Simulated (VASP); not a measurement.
# How thick must a slab of Ru(0001) be?, part 5 of 7

How many layers does a slab of Ru(0001) need before surface energy, work function and relaxation settle?

VASP 6.6.1; PBE; plane waves and PAW (Ru).

So far. Step 12 (Surface relaxation, layers 8): The run ended after 12 ionic steps, 0.066 eV below its first step, once the forces on the free atoms met EDIFFG = -0.01. Step 13 (The vacuum level, layers 8): The vacuum level lies 4.96 eV above the Fermi level at the upper face; both faces agree, as the slab has next to no dipole.

## (14) Relaxing the slab, layers 9

System of this step: Ru(0001). The cell holds 9 atoms: 9 Ru. Its edges and angles: a = 2.717 Å, b = 2.717 Å, c = 32.098 Å, α = 90.0°, β = 90.0°, γ = 60.0°. It derives from Ru. 9 layers of hcp Ru, cut at this functional's lattice. Vacuum lies along c.

Input file INCAR:

```
SYSTEM = Ru
PREC = Normal
ENCUT = 320
EDIFF = 1E-06
NELM = 120
ISMEAR = 1
SIGMA = 0.15
LREAL = .FALSE.
ALGO = Fast
GGA = PE
NBANDS = 45
LASPH = .TRUE.
LORBIT = 11
LWAVE = .FALSE.
LCHARG = .FALSE.
KPAR = 4
IBRION = 2
NSW = 50
ISIF = 2
EDIFFG = -0.01
POTIM = 0.4
MAXMIX = 40
```

Input file POSCAR:

```
Ru
1.0
    2.7165857857      0.0000000000      0.0000000000
    1.3582928928      2.3526323020      0.0000000000
    0.0000000000      0.0000000000     32.0980351768
Ru
9
Direct
    0.0000000000      0.0000000000      0.2336591600
    0.6666666700      0.6666666700      0.3002443700
    0.0000000000      0.0000000000      0.3668295800
    0.6666666700      0.6666666700      0.4334147900
    0.0000000000      0.0000000000      0.5000000000
    0.6666666700      0.6666666700      0.5665852100
    0.0000000000      0.0000000000      0.6331704200
    0.6666666700      0.6666666700      0.6997556300
    0.0000000000      0.0000000000      0.7663408400
```

Input file KPOINTS:

```
Automatic mesh
0
Gamma
15 15 1
0 0 0
```

The projector-augmented-wave data sets are Ru (PBE family, release 64).

Run with:

```
$ mpirun -np 4 vasp_std
```

The log of the run:

```text
[banner, memory and clock lines left out]
running    4 mpi-ranks, on    1 nodes
[...]
LDA part: xc-table for (Slater+PW92), standard interpolation
 POSCAR, INCAR and KPOINTS ok, starting setup
[...]
entering main loop
       N       E                     dE             d eps       ncg     rms          rms(c)
DAV:   1     0.340910427202E+03    0.34091E+03   -0.25622E+04  2478   0.984E+02
DAV:   2    -0.590022214380E+02   -0.39991E+03   -0.37736E+03  2743   0.256E+02
DAV:   3    -0.857507747032E+02   -0.26749E+02   -0.24955E+02  3632   0.559E+01
DAV:   4    -0.872463609297E+02   -0.14956E+01   -0.13973E+01  3140   0.120E+01
[...]
RMM:  30    -0.811207020515E+02   -0.89838E-05    0.67251E-06  1522   0.296E-03    0.141E-03
RMM:  31    -0.811207081193E+02   -0.60678E-05    0.76992E-06  1394   0.210E-03    0.211E-03
RMM:  32    -0.811207090248E+02   -0.90542E-06    0.45136E-06   982   0.146E-03
   1 F= -.81120709E+02 E0= -.81115528E+02  d E =-.811207E+02
[... from here on, the cycles between the ionic steps are left out ...]
   2 F= -.81181452E+02 E0= -.81176861E+02  d E =-.607429E-01
   3 F= -.81190383E+02 E0= -.81186749E+02  d E =-.696738E-01
   4 F= -.81193427E+02 E0= -.81189987E+02  d E =-.304422E-02
   5 F= -.81194156E+02 E0= -.81190853E+02  d E =-.377278E-02
   6 F= -.81194167E+02 E0= -.81190882E+02  d E =-.378369E-02
   7 F= -.81194394E+02 E0= -.81191005E+02  d E =-.227572E-03
   8 F= -.81194441E+02 E0= -.81190991E+02  d E =-.274665E-03
   9 F= -.81194449E+02 E0= -.81190971E+02  d E =-.282453E-03
  10 F= -.81194539E+02 E0= -.81191069E+02  d E =-.898686E-04
  11 F= -.81194750E+02 E0= -.81191303E+02  d E =-.300916E-03
  12 F= -.81194927E+02 E0= -.81191530E+02  d E =-.478175E-03
[...]
reached required accuracy - stopping structural energy minimisation
```

The job ended after 4.4 min (4 MPI ranks of AMD EPYC 7R43, shared host; peak memory 0.74 GiB).

OUTCAR, selected parts (step 14):

```text
  Total       -3.3029897     -3.3029897     -0.3936797      0.0000000     -0.0000000      0.0000000
  in kB      -25.7965648    -25.7965648     -3.0746644      0.0000000     -0.0000000      0.0000000
  external PRESSURE =     -18.2225980 kB  Pullay stress =       0.0000000 kB

 POSITION                                       TOTAL-FORCE (eV/Angst)
 -----------------------------------------------------------------------------------
      2.71659      0.00000      7.56590        -0.000000     -0.000000     -0.000490
      2.71659      1.56842      9.61518         0.000000      0.000000      0.000338
      0.00000      0.00000     11.75776         0.000000      0.000000     -0.000358
      2.71659      1.56842     13.92008        -0.000000      0.000000     -0.000502
      1.35829      2.35263     16.04902         0.000000      0.000000      0.000000
      2.71659      1.56842     18.17795        -0.000000      0.000000      0.000502
      1.35829      2.35263     20.34028         0.000000      0.000000      0.000358
      2.71659      1.56842     22.48286         0.000000      0.000000     -0.000338
      4.07488      2.35263     24.53213        -0.000000     -0.000000      0.000490
 -----------------------------------------------------------------------------------
    total drift:                               -0.000002     -0.000001     -0.000001

  FREE ENERGIE OF THE ION-ELECTRON SYSTEM (eV)
  ---------------------------------------------------
  free  energy   TOTEN  =       -81.1949271820 eV

  energy  without entropy=      -81.1847365969  energy(sigma->0) =      -81.19153032

[... 1 part as in an earlier step ...]

[... 3 further parts left out ...]
[key lines of the parts left out:]
E-fermi :   5.5116
```

The run ended after 12 ionic steps, 0.074 eV below its first step, once the forces on the free atoms met EDIFFG = -0.01.

The program warns that the highest band is occupied in this run, so too few bands may distort its numbers.

## (15) The vacuum level, layers 9

Changes to INCAR since step 14:

```diff
@@ -16,7 +16,6 @@
 KPAR = 4
-IBRION = 2
-NSW = 50
-ISIF = 2
-EDIFFG = -0.01
-POTIM = 0.4
-MAXMIX = 40
+IDIPOL = 3
+LDIPOL = .TRUE.
+DIPOL = 0.5 0.5 0.5
+LVHAR = .TRUE.
+LVACPOTAV = .TRUE.
```

Input file POSCAR:

```
Ru
1.0
    2.7165857857      0.0000000000      0.0000000000
    1.3582928928      2.3526323020      0.0000000000
    0.0000000000      0.0000000000     32.0980351768
Ru
9
Direct
    0.0000000000      0.0000000000      0.2357122582
    0.6666666700      0.6666666700      0.2995565195
    0.0000000000      0.0000000000      0.3663076782
    0.6666666700      0.6666666700      0.4336739645
    0.0000000000      0.0000000000      0.5000000000
    0.6666666700      0.6666666700      0.5663260355
    0.0000000000      0.0000000000      0.6336923218
    0.6666666700      0.6666666700      0.7004434805
    0.0000000000      0.0000000000      0.7642877418
```

KPOINTS is that of step 14.

Run with:

```
$ mpirun -np 4 vasp_std
```

The log of the run:

```text
[... set-up lines as in an earlier step ...]
 entering main loop
       N       E                     dE             d eps       ncg     rms          rms(c)
DAV:   1     0.343122361673E+03    0.34312E+03   -0.25651E+04  2478   0.984E+02
DAV:   2    -0.591145123431E+02   -0.40224E+03   -0.37966E+03  2754   0.257E+02
DAV:   3    -0.858431335270E+02   -0.26729E+02   -0.24948E+02  3604   0.561E+01
DAV:   4    -0.873213538865E+02   -0.14782E+01   -0.14163E+01  3204   0.121E+01
[...]
RMM:   8    -0.137527093666E+03    0.28872E+02   -0.49662E+01  3621   0.196E+01    0.437E+01
RMM:   9    -0.104770281319E+03    0.32757E+02   -0.27071E+01  3224   0.148E+01    0.315E+01
RMM:  10    -0.825777221012E+02    0.22193E+02   -0.45818E+01  3672   0.177E+01    0.131E+01
[... 100 further cycles ...]
RMM: 111    -0.811295273702E+02    0.43775E-05    0.44992E-05  1183   0.561E-03    0.809E-03
RMM: 112    -0.811295204093E+02    0.69609E-05    0.69749E-05   193   0.438E-03    0.833E-03
RMM: 113    -0.811295162686E+02    0.41408E-05    0.41690E-05   175   0.436E-03    0.865E-03
RMM: 114    -0.811295097530E+02    0.65155E-05    0.65664E-05   244   0.436E-03    0.942E-03
[...]
RMM: 118    -0.811294904395E+02    0.58805E-05    0.58773E-05   225   0.441E-03    0.857E-03
RMM: 119    -0.811294872785E+02    0.31610E-05    0.30750E-05   624   0.454E-03    0.759E-03
RMM: 120    -0.811294817324E+02    0.55460E-05    0.55172E-05   428   0.425E-03
 [... a notice as in an earlier step ...]

 -----------------------------------------------------------------------------
|                                                                             |
|           W    W    AA    RRRRR   N    N  II  N    N   GGGG   !!!           |
|           W    W   A  A   R    R  NN   N  II  NN   N  G    G  !!!           |
|           W    W  A    A  R    R  N N  N  II  N N  N  G       !!!           |
|           W WW W  AAAAAA  RRRRR   N  N N  II  N  N N  G  GGG   !            |
|           WW  WW  A    A  R   R   N   NN  II  N   NN  G    G                |
|           W    W  A    A  R    R  N    N  II  N    N   GGGG   !!!           |
|                                                                             |
|     The electronic self-consistency was not achieved in the given           |
|     number of steps (NELM). The forces and other quantities evaluated       |
|     might not be reliable so examine the results carefully. If you find     |
|     spurious results, we suggest increasing NELM, if you were close to      |
|     convergence or switching to a different ALGO or adjusting the           |
|     density mixing parameters otherwise.                                    |
|                                                                             |
 -----------------------------------------------------------------------------

   1 F= -.81129482E+02 E0= -.81126191E+02  d E =-.987276E-02
```

Wall time 2.8 min (4 MPI ranks); peak memory 0.73 GiB.

Parts of OUTCAR (step 15):

```text
 dipolmoment           0.000000      0.000000     -0.000000 electrons x Angstroem

 k-point     1 :       0.0000    0.0000    0.0000
  band No.  band energies     occupation
    ...
     34       4.2678      2.00000
     35       4.2678      2.00000
     36       4.5128      2.00000
     37       5.0447      2.00009
     38       5.0518      2.00012
     39       5.6106      0.12239
     40       5.6151      0.09911
     41       5.6240      0.05809
     42       6.4367     -0.00000
     43       6.4417     -0.00000
    ...

  Total       -3.3398371     -3.3398371     -0.0299913      0.0000000      0.0000000     -0.0000000
  in kB      -26.0843455    -26.0843455     -0.2342337      0.0000000      0.0000000     -0.0000000
  external PRESSURE =     -17.4676415 kB  Pullay stress =       0.0000000 kB

 POSITION                                       TOTAL-FORCE (eV/Angst)
 -----------------------------------------------------------------------------------
      0.00000      0.00000      7.56590        -0.000000     -0.000000     -0.021845
      2.71659      1.56842      9.61518         0.000000      0.000000     -0.020240
      0.00000      0.00000     11.75776        -0.000000      0.000000      0.023822
      2.71659      1.56842     13.92008         0.000000      0.000000      0.012939
      0.00000      0.00000     16.04902        -0.000000      0.000000      0.000000
      2.71659      1.56842     18.17795         0.000000      0.000000     -0.012939
      0.00000      0.00000     20.34028        -0.000000      0.000000     -0.023822
      2.71659      1.56842     22.48286         0.000000      0.000000      0.020240
      0.00000      0.00000     24.53213         0.000000     -0.000000      0.021845
 -----------------------------------------------------------------------------------
    total drift:                               -0.000002     -0.000001     -0.000001

  FREE ENERGIE OF THE ION-ELECTRON SYSTEM (eV)
  ---------------------------------------------------
  free  energy   TOTEN  =       -81.1294817324 eV

  energy  without entropy=      -81.1196089677  energy(sigma->0) =      -81.12619081

 vacuum level on the upper side and lower side of the slab        10.499        10.499

[... 2 parts as in an earlier step ...]

[... 17 further parts left out ...]
[key lines of the parts left out:]
E-fermi :   5.5140
```

The electronic loop did not meet EDIFF within NELM cycles, so this run is left out of the comparison.

(Continued.)

[Lines on the potential files, build, host, timing and source positions are cut from VASP's logs without a mark.]

[Logs are printed without paths, hosts, clocks, repeated set-up lines and the standing remarks that a program may print on its own settings, such as how far it seeks lower states.]

[Hosts, paths, dates, database ids (printed as entryN), source tags and the programs' standing remarks are cut or masked in the printed files.]

[Runs that stopped without an error message from VASP are left out.]

[In band tables of VASP the shares of atoms and orbitals are scaled to a sum of 1 inside the atoms' spheres.]
